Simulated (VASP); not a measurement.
# PbSe (F-43m) in VASP: G0W0 quasiparticle levels with LDA

Aim: the G0W0 quasiparticle levels of PbSe with LDA.

All numbers are computed with VASP 6.6.1; they aren't measurements. Logs are shortened: lines on timing, memory, paths and dates and some standing lists are left out, and cuts for length are marked.

## Step 1: The cell of the first run

The structure is cubic, space group F-43m (No. 216). The conventional cell has a = 6.846 Å, b = 6.846 Å, c = 6.846 Å, α = 90.00°, β = 90.00°, γ = 90.00°. Within 3.9 Å of Pb (site symmetry -43m) lie 4 Se at 2.96 Å. Within 3.9 Å of Se (site symmetry -43m) lie 4 Pb at 2.96 Å.

## Step 2: G0W0 quasiparticle levels, LDA

The input, POSCAR:

```
PbSe
1.0
    0.0000000000      3.4232041310      3.4232041310
    3.4232041310      0.0000000000      3.4232041310
    3.4232041310      3.4232041310      0.0000000000
Pb Se
1 1
Direct
    0.0000000000      0.0000000000      0.0000000000
    0.2500000000      0.2500000000      0.2500000000
```

The input, INCAR.step1:

```
SYSTEM = PbSe
  PREC = Accurate
  ENCUT = 500
  EDIFF = 1E-8
  ISMEAR = 0
  SIGMA = 0.01
  LREAL = .False.
  LASPH = .True.
  NELM = 80
  ALGO = Normal
  LWAVE = .True.
  LCHARG = .False.
```

The input, INCAR.step2:

```
SYSTEM = PbSe
  PREC = Accurate
  ENCUT = 500
  EDIFF = 1E-8
  ISMEAR = 0
  SIGMA = 0.01
  LREAL = .False.
  LASPH = .True.
  NELM = 1
  ALGO = Exact
  LWAVE = .True.
  LCHARG = .False.
  NBANDS = 71
  LOPTICS = .True.
  ISTART = 1
```

The input, INCAR.step3:

```
SYSTEM = PbSe
  PREC = Accurate
  ENCUT = 500
  EDIFF = 1E-8
  ISMEAR = 0
  SIGMA = 0.01
  LREAL = .False.
  LASPH = .True.
  ALGO = EVGW0
  LWAVE = .False.
  LCHARG = .False.
  NELMGW = 1
  NBANDS = 71
  ENCUTGW = 80.0
  NOMEGA = 48
  PRECFOCK = Fast
  ISTART = 1
  NBANDSGW = 19
```

The input, KPOINTS:

```
Automatic mesh
0
Gamma
  2 2 2
  0 0 0
```

Potentials or basis: VASP PAW LDA potentials, release 64 (Pb_d_GW, Se_GW).

Command:

```
cat potpaw_LDA.64/Pb_d_GW/POTCAR potpaw_LDA.64/Se_GW/POTCAR > POTCAR
cp INCAR.step1 INCAR
mpirun -np 1 vasp_std > vasp.out
cp INCAR.step2 INCAR
mpirun -np 1 vasp_std > vasp.out
cp INCAR.step3 INCAR
mpirun -np 1 vasp_std > vasp.out
```

OUTCAR:

```text
SYSTEM = PbSe
   PREC = Accurate
   ENCUT = 500
   EDIFF = 1E-8
   ISMEAR = 0
   LREAL = .False.
   LASPH = .True.
   NELMGW = 1
   ENCUTGW = 80.0
   PRECFOCK = Fast
   ISTART = 1

 ion  position               nearest neighbor table
   1  0.000  0.000  0.000-   2 2.96   2 2.96   2 2.96   2 2.96
   2  0.250  0.250  0.250-   1 2.96   1 2.96   1 2.96   1 2.96

  LATTYP: Found a face centered cubic cell.
 ALAT       =     6.8464082620

  Lattice vectors:

 A1 = (   0.0000000000,   3.4232041310,   3.4232041310)
 A2 = (   3.4232041310,   0.0000000000,   3.4232041310)
 A3 = (   3.4232041310,   3.4232041310,   0.0000000000)

Analysis of symmetry for initial positions (statically):
=====================================================================
 Subroutine PRICEL returns:
 Original cell was already a primitive cell.

 Routine SETGRP: Setting up the symmetry group for a
 face centered cubic supercell.

 Subroutine GETGRP returns: Found 24 space group operations
 (whereof 24 operations were pure point group operations)
 out of a pool of 48 trial point group operations.

The static configuration has the point symmetry T_d .

Analysis of symmetry for dynamics (positions and initial velocities):
=====================================================================
 Subroutine PRICEL returns:
 Original cell was already a primitive cell.

 Routine SETGRP: Setting up the symmetry group for a
 face centered cubic supercell.

 Subroutine GETGRP returns: Found 24 space group operations
 (whereof 24 operations were pure point group operations)
 out of a pool of 48 trial point group operations.

The dynamic configuration has the point symmetry T_d .

 Subroutine INISYM returns: Found 24 space group operations
 (whereof 24 operations are pure point group operations),
 and found     1 'primitive' translations

----------------------------------------------------------------------------------------

                                     Primitive cell

  volume of cell :      80.2284

  direct lattice vectors                    reciprocal lattice vectors
     0.000000000  3.423204131  3.423204131    -0.146061988  0.146061988  0.146061988
     3.423204131  0.000000000  3.423204131     0.146061988 -0.146061988  0.146061988
     3.423204131  3.423204131  0.000000000     0.146061988  0.146061988 -0.146061988

  length of vectors
     4.841141709  4.841141709  4.841141709     0.252986784  0.252986784  0.252986784

  position of ions in fractional coordinates (direct lattice)
     0.000000000  0.000000000  0.000000000
     0.250000000  0.250000000  0.250000000

  ion indices of the primitive-cell ions
   primitive index   ion index
                 1           1
                 2           2

----------------------------------------------------------------------------------------

 KPOINTS: Automatic mesh

Automatic generation of k-mesh.
 Grid dimensions read from file:
 generate k-points for:    2    2    2

 Generating k-lattice:

  Cartesian coordinates                     Fractional coordinates (reciprocal lattice)
    -0.073030994  0.073030994  0.073030994     0.500000000  0.000000000  0.000000000
     0.073030994 -0.073030994  0.073030994     0.000000000  0.500000000  0.000000000
     0.073030994  0.073030994 -0.073030994     0.000000000  0.000000000  0.500000000

  Length of vectors
     0.126493392  0.126493392  0.126493392

  Shift w.r.t. Gamma in fractional coordinates (k-lattice)
     0.000000000  0.000000000  0.000000000

 Subroutine IBZKPT returns following result:
 ===========================================

 Found      3 irreducible k-points:

 Following reciprocal coordinates:
            Coordinates               Weight
  0.000000  0.000000  0.000000      1.000000
  0.500000  0.000000  0.000000      4.000000
  0.500000  0.500000  0.000000      3.000000
   k-points           NKPTS =      3   k-points in BZ     NKDIM =      8   number of bands    NBANDS=     71
   number of dos      NEDOS =    301   number of ions     NIONS =      2
   total plane-waves  NPLWV =  46656
   dimension x,y,z NGX =    36 NGY =   36 NGZ =   36
   dimension x,y,z NGXF=    72 NGYF=   72 NGZF=   72
   ions per type =               1   1
   NGX,Y,Z   is equivalent  to a cutoff of  12.36, 12.36, 12.36 a.u.
   NGXF,Y,Z  is equivalent  to a cutoff of  24.72, 24.72, 24.72 a.u.
 SYSTEM =  PbSe
   PREC   = accura    normal or accurate (medium, high low for compatibility)
   ISTART =      1    job   : 0-new  1-cont  2-samecut
   ICHARG =      0    charge: 1-file 2-atom 10-const
   ISPIN  =      1    spin polarized calculation?
   LNONCOLLINEAR =      F non collinear calculations
   LSORBIT =      F    spin-orbit coupling
   LASPH  =      T    aspherical Exc in radial PAW
   ENCUT  =  500.0 eV  36.75 Ry    6.06 a.u.   8.83  8.83  8.83*2*pi/ulx,y,z
   NELM   =     60;   NELMIN=  2; NELMDL=  0     # of ELM steps
   EDIFF  = 0.1E-07   stopping-criterion for ELM
   LREAL  =      F    real-space projection
   EDIFFG = 0.1E-06   stopping-criterion for IOM
   NSW    =      0    number of steps for IOM
   IBRION =     -1    ionic relax: 0-MD 1-quasi-New 2-CG
   NFREE  =      0    steps in history (QN), initial steepest desc. (CG)
   ISIF   =      0    stress and relaxation
   ISYM   =      3    0-nonsym 1-usesym 2-fastsym
   POTIM  = 0.5000    time-step for ionic-motion
   TEBEG  =    0.0;   TEEND  =   0.0 temperature during run
   PSTRESS=    0.0 pullay stress
   NELECT =      22.0000    total number of electrons
   NUPDOWN=      -1.0000    fix difference up-down
   EMIN   =  10.00;   EMAX   =-10.00  energy-range for DOS
   EFERMI =   0.00;   METHOD = LEGACY
   ISMEAR =     0;   SIGMA  =   0.01  broadening in eV -4-tet -1-fermi 0-gaus
   EFERMI_NEDOS =   21; number of points for ismear=-14 and -15
   IALGO  =     38    algorithm
   IMIX   =      4    mixing-type and parameters
     AMIX     =   0.40;   BMIX     =  1.00
     AMIX_MAG =   1.60;   BMIX_MAG =  1.00
  volume/ion in A,a.u.               =      40.11       270.70
  Fermi-wavevector in a.u.,A,eV,Ry     =   1.063587  2.009888 15.391139  1.131217
  Thomas-Fermi vector in A             =   2.199077
   LORBIT       =      0    0 simple, 1 ext, 2 COOP (PROOUT), +10 PAW based schemes
   GGA     = CA    functional components
   LHFCALC =     T    Hartree Fock is set to
   PRECFOCK=fast      Normal, Fast or Accurate (Low or Medium for compatibility)
   ENCUT4O =  -1.0   cutoff for four orbital integrals eV
   NKREDX  =     1    reduce k-point grid by
   NKREDY  =     1    reduce k-point grid by
   NKREDZ  =     1    reduce k-point grid by
   AEXX    =    1.0000 exact exchange contribution
   HFSCREEN=    0.0000 screening length (either q_TF or 0.3 A-1)
   HFSCREENC=   0.0000 screening length for correlation (either q_TF or 0.3 A-1)
   ENCUTFOCK=  -1.0 apply spherical cutoff to Coloumb kernel
   IVDW    =     0    specifies the selected vdW correction
   LEPSILON=     F    determine dielectric tensor
   LRPA    =     F    only Hartree local field effects (RPA)
   LRPAFORCE           =     F    calculate RPA forces
   ENCUTGW             =  80.0    cutoff for response function in eV
   ENCUTGWSOFT         =  64.0    soft cutoff for Coulomb kernel in GW response function in eV
   ENCUTLF             =  -1.0    cutoff for local field effects
   NELMGW              =     1    number of iterations in solving QP/BSE equation
   NELMHF              =     1    number of iterations in the inner HF iteration
   NKREDLFX            =     1    NKREDLFY  =   1   NKREDLFZ  =   1
 non-spin polarized calculation
 Gauss-broadening in eV      SIGMA  =   0.01
  energy-cutoff  :      500.00
  volume of cell :       80.23
 maximum number of plane-waves:      2085
 NGX is ok and might be reduce to    36
  NGX = 20; NGY = 20; NGZ = 20
   NGX = 17   NGY = 17   NGZ = 17
 maximum number of plane-waves:       138
 NGX is ok and might be reduce to    18

 QP shifts <psi_nk| G(iteration)W_0 |psi_nk>: iteration 1
 for sc-GW calculations column KS-energies equals QP-energies in previous step
 and V_xc(KS)=  KS-energies - (<T + V_ion + V_H > + <T+V_H+V_ion>^1  + <V_x>^1)

 k-point   1 :       0.0000    0.0000    0.0000
  band No.  KS-energies  QP-energies   sigma(KS)   V_xc(KS)     V^pw_x(r,r')   Z            occupation Imag(sigma)

      1    -138.0371    -166.5282     -29.7577       6.2331     -36.1385       0.7916       2.0000       1.2308
      2     -15.9502     -24.8278     -20.7817      -9.8538     -25.2959       0.8124       2.0000       1.1702
      3     -15.9502     -24.8278     -20.7817      -9.8538     -25.2959       0.8124       2.0000       1.1702
      4     -15.9502     -24.8278     -20.7817      -9.8538     -25.2959       0.8124       2.0000       1.1702
      5     -15.9154     -24.8092     -20.7804      -9.8295     -25.2703       0.8121       2.0000       1.1409
      6     -15.9154     -24.8092     -20.7804      -9.8295     -25.2703       0.8121       2.0000       1.1409
[... 11 lines left out ...]
     18       9.6278      10.7120      -5.1436      -6.3866      -1.7593       0.8722       0.0000      -0.9436
     19       9.6278      10.7120      -5.1436      -6.3866      -1.7593       0.8722       0.0000      -0.9436

 k-point   2 :       0.5000    0.0000    0.0000
  band No.  KS-energies  QP-energies   sigma(KS)   V_xc(KS)     V^pw_x(r,r')   Z            occupation Imag(sigma)

      1    -138.0369    -166.4412     -29.7576       6.2348     -36.1384       0.7892       2.0000       1.2307
      2     -15.9771     -24.7530     -20.6873      -9.8855     -25.2378       0.8124       2.0000       1.1997
      3     -15.9421     -24.8129     -20.7893      -9.8525     -25.2981       0.8111       2.0000       1.1640
      4     -15.9421     -24.8129     -20.7893      -9.8525     -25.2981       0.8111       2.0000       1.1640
      5     -15.9131     -24.7801     -20.7874      -9.8318     -25.2764       0.8094       2.0000       1.1402
      6     -15.9131     -24.7801     -20.7874      -9.8318     -25.2764       0.8094       2.0000       1.1402
[... 11 lines left out ...]
     18       9.0406      10.2574      -6.5471      -7.9621      -3.1680       0.8600       0.0000      -0.9112
     19      10.7995      12.0580      -6.8224      -8.2838      -3.3042       0.8611       0.0000      -0.9746

 k-point   3 :       0.5000    0.5000    0.0000
  band No.  KS-energies  QP-energies   sigma(KS)   V_xc(KS)     V^pw_x(r,r')   Z            occupation Imag(sigma)

      1    -138.0369    -166.5307     -29.7576       6.2346     -36.1384       0.7917       2.0000       1.2307
      2     -15.9959     -24.7486     -20.6498      -9.8929     -25.2154       0.8137       2.0000       1.2145
      3     -15.9306     -24.7888     -20.8089      -9.8564     -25.3136       0.8088       2.0000       1.1569
      4     -15.9306     -24.7888     -20.8089      -9.8564     -25.3136       0.8088       2.0000       1.1569
      5     -15.9220     -24.8132     -20.7685      -9.8269     -25.2622       0.8126       2.0000       1.1463
      6     -15.9091     -24.7635     -20.7907      -9.8311     -25.2780       0.8079       2.0000       1.1381
[... 11 lines left out ...]
     18      10.6112      11.9011      -6.7811      -8.2832      -3.3557       0.8587       0.0000      -0.9024
     19      10.6112      11.9011      -6.7811      -8.2832      -3.3557       0.8587       0.0000      -0.9024
```

It took 52 s on 1 thread of Intel Xeon Platinum 8559C (Emerald Rapids), shared host; peak memory 0.63 GiB.

What came out:

```yaml
Band_gap_on_the_k_mesh_mean-field_level: 1.01 eV, direct
Quasiparticle_gap: 2.56 eV
Least_direct_quasiparticle_gap: 2.56 eV
```

Caveat: the k points lie up to 0.79 Å⁻¹ apart; screening cutoff and mesh are small and nothing is extrapolated, so the quasiparticle values aren't converged; spin-orbit coupling is left out, which moves the levels of the heavy elements. A k mesh can miss the band edges.

A second look at the settings:

There is a warning in the output of the VASP run above:

```
Automatic setting of frequency mesh for GW failed. Frequency mesh
properly not suitable for determining QP energies. Consider
increasing number of kpoints.
```

The frequency grid, with NOMEGA = 48 and OMEGAMAX left to VASP, is too coarse for a Kohn–Sham gap of 1.01 eV. The warning speaks of k-points, but it appears when OMEGAMAX/NOMEGA is more than about half the Kohn–Sham gap, and a denser frequency grid ends it on the same k mesh.

So the calculation was run again with these lines in the INCAR, all else as before:

```
NOMEGA = 96
OMEGAMAX = 30
```

The warning no longer appears. A third run, with NOMEGA = 192, tests whether that is enough.

|  | first run | second run | third run |
| --- | --- | --- | --- |
| quasiparticle gap (eV) | 2.56 | 1.64 | 1.63 |

The coarse grid made the gap 0.92 eV wider than the second run's. Refining further moves it by only 0.01 eV, so about 1.63 eV is the value to keep from these settings. The k mesh, the bands and the response cutoff are unchanged, so this says nothing about their convergence.

All runs used VASP 6.6.1, the later ones in a build with local bug fixes that don't change this comparison. The second took 65 s on one core of an Intel Xeon Platinum 8375C, on a shared host.
